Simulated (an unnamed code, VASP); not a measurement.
# TiO2: VASP beside the unnamed code, part 3 of 3

Aim: how closely do two programs agree when they are given the same cell, functional and k mesh? The cell is taken from a series of runs on this material, whose earlier steps may have relaxed, scaled, displaced or heated it; both programs get it as it stands.

VASP 6.6.1 and the unnamed code.

So far: The structure; VASP: zone-centre phonons, PBE, pair 1; the unnamed code: zone-centre phonons, PBE, pair 1; Differences; VASP: zone-centre phonons, PBE, pair 2; the unnamed code: zone-centre phonons, PBE, pair 2.

### 8. VASP: zone-centre phonons, PBE, pair 3

Level of this step: PBE, no spin polarisation; plane waves and PAW (Ti_sv, O) (VASP).

Second derivatives magnify differences that forces hide, and they need a tight electronic threshold.

Contents of INCAR:

```
SYSTEM = TiO2
PREC = Accurate
ENCUT = 600
EDIFF = 1E-08
NELM = 120
ISMEAR = 0
SIGMA = 0.01
LREAL = .FALSE.
ALGO = Normal
GGA = PE
NBANDS = 18
LASPH = .TRUE.
LORBIT = 11
LWAVE = .FALSE.
LCHARG = .FALSE.
ISIF = 2
LDIPOL = .TRUE.
IDIPOL = 3
DIPOL = 0.5 0.5 0.348
LVHAR = .TRUE.
IBRION = 8
GGA_COMPAT = .FALSE.
EFERMI = MIDGAP
NELMDL = -8
KPAR = 2
```

Contents of POSCAR:

```
TiO2
1.0
    2.8816503617      0.0000000000      0.0000000000
   -1.4408251808      2.4706265939      0.0000000000
    0.0000000000      0.0000000000     28.7000000000
Ti O
1 2
Direct
    0.3332879282      0.6665758565      0.3484320557
    0.6666893692      0.3333787384      0.3877478032
    0.6666893692      0.3333787384      0.3091163083
```

Contents of KPOINTS:

```
Automatic mesh
0
Gamma
12 12 1
0 0 0
```

Potentials, in the order of the species: Ti_sv and O (PBE family, release 64).

Command:

```sh
mpirun -np 2 vasp_std
```

Numbers of over 12 decimals in the logs are rounded to 6 here.

Output:

```text
[... set-up lines as in an earlier step ...]
 entering main loop
       N       E                     dE             d eps       ncg     rms          rms(c)
DAV:   1     0.241053242883E+03    0.24105E+03   -0.12567E+04  1892   0.120E+03
DAV:   2     0.370086777185E+01   -0.23735E+03   -0.22921E+03  2170   0.305E+02
DAV:   3    -0.318525068758E+02   -0.35553E+02   -0.35404E+02  2370   0.123E+02
DAV:   4    -0.331867357517E+02   -0.13342E+01   -0.13326E+01  2144   0.231E+01
[...]
DAV:  29    -0.251368617206E+02   -0.29049E-07   -0.91246E-10  1028   0.397E-04    0.613E-05
DAV:  30    -0.251368617384E+02   -0.17785E-07   -0.31508E-10   968   0.212E-04    0.189E-05
DAV:  31    -0.251368617455E+02   -0.71436E-08    0.96922E-11  1004   0.772E-05
   1 F= -.25136862E+02 E0= -.25136862E+02  d E =0.000000E+00
 Linear response reoptimize wavefunctions to high precision
DAV:   1    -0.251368617504E+02   -0.48740E-08    0.16642E-10  1100   0.453E-05
DAV:   2    -0.251368617504E+02    0.36380E-10    0.19872E-10   992   0.175E-05
 Linear response DOF=           6
 Linear response progress:
[...]
RMM:  15    -0.357456026017E+00    0.47763E-07    0.12002E-07  4021   0.261E-04    0.624E-06
RMM:  16    -0.357456034344E+00   -0.83266E-08   -0.11580E-07  4058   0.153E-04    0.453E-06
RMM:  17    -0.357456025822E+00    0.85219E-08    0.80289E-08  3993   0.907E-05    0.190E-06
 first order change of Fermi-energy   0.27380E+00
 force on displaced ion       2 direction 2 :  -0.000  -0.638  -0.229
 Linear response progress:
  Degree of freedom:   6/  6
       N       E                     dE             d eps       ncg     rms          rms(c)
RMM:   1    -0.451099012627E+00   -0.45110E+00   -0.39950E-02  3428   0.508E+00
RMM:   2    -0.398202390117E+00    0.52897E-01   -0.24643E-02  2998   0.116E+00    0.451E-01
RMM:   3    -0.400670145687E+00   -0.24678E-02   -0.16153E-02  2926   0.754E-01    0.488E-01
RMM:   4    -0.396806634244E+00    0.38635E-02   -0.52964E-03  2951   0.467E-01    0.127E-01
[...]
RMM:  24    -0.398001427680E+00   -0.33873E-07    0.68020E-08  3329   0.202E-05    0.350E-07
RMM:  25    -0.398001444417E+00   -0.16737E-07    0.40385E-08  3670   0.117E-05    0.468E-07
RMM:  26    -0.398001449624E+00   -0.52067E-08    0.12202E-08  3387   0.665E-06    0.496E-07
 first order change of Fermi-energy  -0.19880E+01
 force on displaced ion       2 direction 3 :  -0.000  -0.211 -12.655
 Linear response finished
```

Hardware: 2 MPI ranks of AMD EPYC 9R14 (Zen 4), shared host.

From OUTCAR (step 8):

```text
  Total        0.4846569      0.9254124      0.0802924      0.0000000      0.0000000      0.0000000
  in kB        3.8002720      7.2563064      0.6295856      0.0000000      0.0000000      0.0000000
  external PRESSURE =       3.8953880 kB  Pullay stress =       0.0000000 kB

 POSITION                                       TOTAL-FORCE (eV/Angst)
 -----------------------------------------------------------------------------------
     -0.00000      1.64686     10.00000        -0.000000     -0.004410      0.000000
      1.44083      0.82365     11.12836         0.000000      0.002205      0.071732
      1.44083      0.82365      8.87164         0.000000      0.002205     -0.071732
 -----------------------------------------------------------------------------------
    total drift:                                0.000001      0.000025      0.000035

[... 1 part as in an earlier step ...]

[... 1 further part left out ...]
```

### 9. The unnamed code: zone-centre phonons, PBE, pair 3

The same cell, functional and mesh now go to the unnamed code, which takes its cutoff from its data sets.

The cell is taken from a series of runs on this material, whose earlier steps may have relaxed, scaled, displaced or heated it; both programs get it as it stands.

Contents of input.yaml:

```yaml
crystal:
  lattice:
    - [2.8816503617, 0.0, 0.0]
    - [-1.4408251808, 2.4706265939, 0.0]
    - [0.0, 0.0, 28.7]
  atoms:
    - { symbol: Ti, position: [0.3332879282, 0.6665758565, 0.3484320557] }
    - { symbol: O, position: [0.6666893692, 0.3333787384, 0.3877478032] }
    - { symbol: O, position: [0.6666893692, 0.3333787384, 0.3091163083] }
  periodic: [true, true, false]
kpoints:
  mp_grid: { grid: [12, 12, 1] }
hamiltonian:
  xc: pbe
  pseudopotentials: { kind: paw, paw: { folder: soft_1 } }
scf:
  occupations: { method: fixed }
output:
  eigenvalues: true
phonons:
  method: dfpt
```

Command:

```sh
dft run input.yaml --threads 4 --pin off --max-ram 16384MiB --backend cpu --events-out ev --progress --plain --runs-dir out
```

Output:

```text
[...]
Crystal: 3 atoms, lattice volume = 204.329 Å³
Basis set: ecut = 420 eV, 4007 PW (Γ), exchange–correlation on 40×40×384 points (8 copies of the dense FFT grid, shifted against one another)
Bands: 16, of which v1, the nominal top of the filled ones, is band 12 counted from 1 (11 counted from 0)
Symmetry: 4 space group operations
[...]
k-point 2: bands = [... 8 lower, -11.1514, -10.6746, -10.5075, -8.6175, -6.1458, -4.4061, -4.3542, -4.0221]
  k-point 42: bands = [... 8 lower, -11.5515, -10.7787, -10.5289, -8.8057, -7.3219, -4.9712, -3.8577, -3.7593]
[...]
ASR residual: 6.880e-5 → 0.000e0 eV/Å²; symmetrization residual: 6.185e-6 eV/Å²
[...]
ASR residual per site (eV/Å²): 8.50e-6 3.84e-5 6.88e-5
  Γ frequencies (cm⁻¹): -292.42 -289.43 0.00 0.00 0.00 411.78 413.68 612.47 719.12
[...]
[key lines of the parts left out:]
SCF converged after 17 iterations
Free energy (F): -3636.964156 eV
Fermi energy:    -8.578783 eV
```

Run time: 71 s. Hardware: 4 threads of Arm Neoverse N1, shared host; peak memory 0.84 GiB.

### 10. Side by side

Both answers:

```tsv
quantity	unnamed code	VASP	difference
frequency 3 of the sorted lists (cm⁻¹)	0.0	-287.8	+287.8
```

That frequency is where the two lists differ most. Here are all the zone-centre modes by rising frequency (cm⁻¹; imaginary ones negative). Three are rigid translations and should lie at zero:

```tsv
program	modes
unnamed code	-292.4, -289.4, 0.0, 0.0, 0.0, 411.8, 413.7, 612.5, 719.1
VASP	-394.0, -289.4, -287.8, -0.4, -0.2, 417.1, 419.5, 655.3, 720.2
```

Not compared: the zone-centre modes one by one (VASP has an acoustic mode far from zero). Where the cell holds vacuum, a pressure given here is an average over it and none of the material.

### 11. Summary of results

```yaml
difference_in_frequency_3_of_the_sorted_lists_zone_centre_phonons_pbe_pair_1: 275 cm⁻¹
difference_in_frequency_3_of_the_sorted_lists_zone_centre_phonons_pbe_pair_2: 287 cm⁻¹
difference_in_frequency_3_of_the_sorted_lists_zone_centre_phonons_pbe_pair_3: 288 cm⁻¹
```

**Reading.** The difference in frequency 3 of the sorted lists is 275 cm⁻¹ (zone-centre phonons, PBE, pair 1). What causes the difference of the zone-centre phonons, PBE, pair 1 pair stays open here. What causes the difference of the zone-centre phonons, PBE, pair 2 pair stays open here. What causes the difference of the zone-centre phonons, PBE, pair 3 pair stays open here. Such differences can come from data sets, numerical settings and the points named under the comparisons, not from the functional's error against experiment.

### A fault in the set-up: the dipole correction in a response run

Step 2, named below, is in an earlier part.

The input of VASP's phonon run in step 8 combines linear response (IBRION = 8) with the dipole correction (LDIPOL). VASP doesn't warn of that, but in this version the combination can spoil the modes that move atoms along the normal. The modes show it: a free slab can be moved in any direction at no cost, so three of them must be zero, yet only two lie within 10 cm⁻¹ of zero.

The rerun leaves the dipole correction out. Changes to INCAR:

```diff
-LDIPOL = .TRUE.
-IDIPOL = 3
-DIPOL = 0.5 0.5 0.348
-LVHAR = .TRUE.
-KPAR = 2
+KPAR = 8
```

KPAR shares the k points among the ranks. The runs side by side:

| run | LDIPOL |
| --- | --- |
| first run | on |
| rerun | off |
| finite displacements | on |

The modes in cm⁻¹, with imaginary ones negative and each column sorted, so that a row need not be the same vibration throughout:

| no. | first run | rerun | finite displacements | unnamed code, unchanged |
| --- | --- | --- | --- | --- |
| 1 | -394.0 | -289.7 | -289.6 | -292.4 |
| 2 | -289.4 | -287.7 | -287.0 | -289.4 |
| 3 | -287.8 | -0.2 | -0.1 | 0.0 |
| 4 | -0.4 | -0.2 | -0.1 | 0.0 |
| 5 | -0.2 | -0.1 | 0.0 | 0.0 |
| 6 | 417.1 | 417.0 | 417.5 | 411.8 |
| 7 | 419.5 | 419.5 | 419.6 | 413.7 |
| 8 | 655.3 | 611.2 | 613.7 | 612.5 |
| 9 | 720.2 | 719.4 | 719.3 | 719.1 |

Finite displacements (IBRION = 6) are an independent check, and do work with the dipole correction. Row by row, the rerun and that check differ by at most 2.6 cm⁻¹. Differences are taken before rounding. The first run was on 2 MPI ranks of AMD EPYC 9R14 (Zen 4), shared host. The new runs used another build of VASP 6.6.1, on 8 MPI ranks of AMD EPYC (Zen 4) in a virtual machine, shared host.

Other runs of this study shared this setting, and were rerun too (modes are numbered from the lowest):

| run | quantity | first | rerun |
| --- | --- | --- | --- |
| PBE phonon run, first cell vector 2.882 Å (step 2) | mode 1 (cm⁻¹) | -394.1 | -280.6 |
|  | mode 3 (cm⁻¹) | -275.3 | -0.2 |
| PBE phonon run, first cell vector 2.853 Å | mode 1 (cm⁻¹) | -393.9 | -289.6 |
|  | mode 3 (cm⁻¹) | -287.4 | -0.2 |

Row by row, the first run and the rerun differ most at no. 1 (-394.0 against -289.7 cm⁻¹), no. 3 (-287.8 against -0.2 cm⁻¹) and no. 8 (655.3 against 611.2 cm⁻¹). Row by row, the rerun and the unnamed code differ by at most 5.9 cm⁻¹. These values supersede the first ones. Other numbers and conclusions above still rest on the first settings, and may be off too.

[Lines on the potential files, build, host, timing and source positions are cut from VASP's logs without a mark.]

[Logs are printed without paths, hosts, clocks, repeated set-up lines and the standing remarks that a program may print on its own settings, such as how far it seeks lower states.]

[Hosts, paths, dates, database ids (printed as entryN), source tags and the programs' standing remarks are cut or masked in the printed files.]

[VASP runs that did not converge can be left out without a line of their own.]
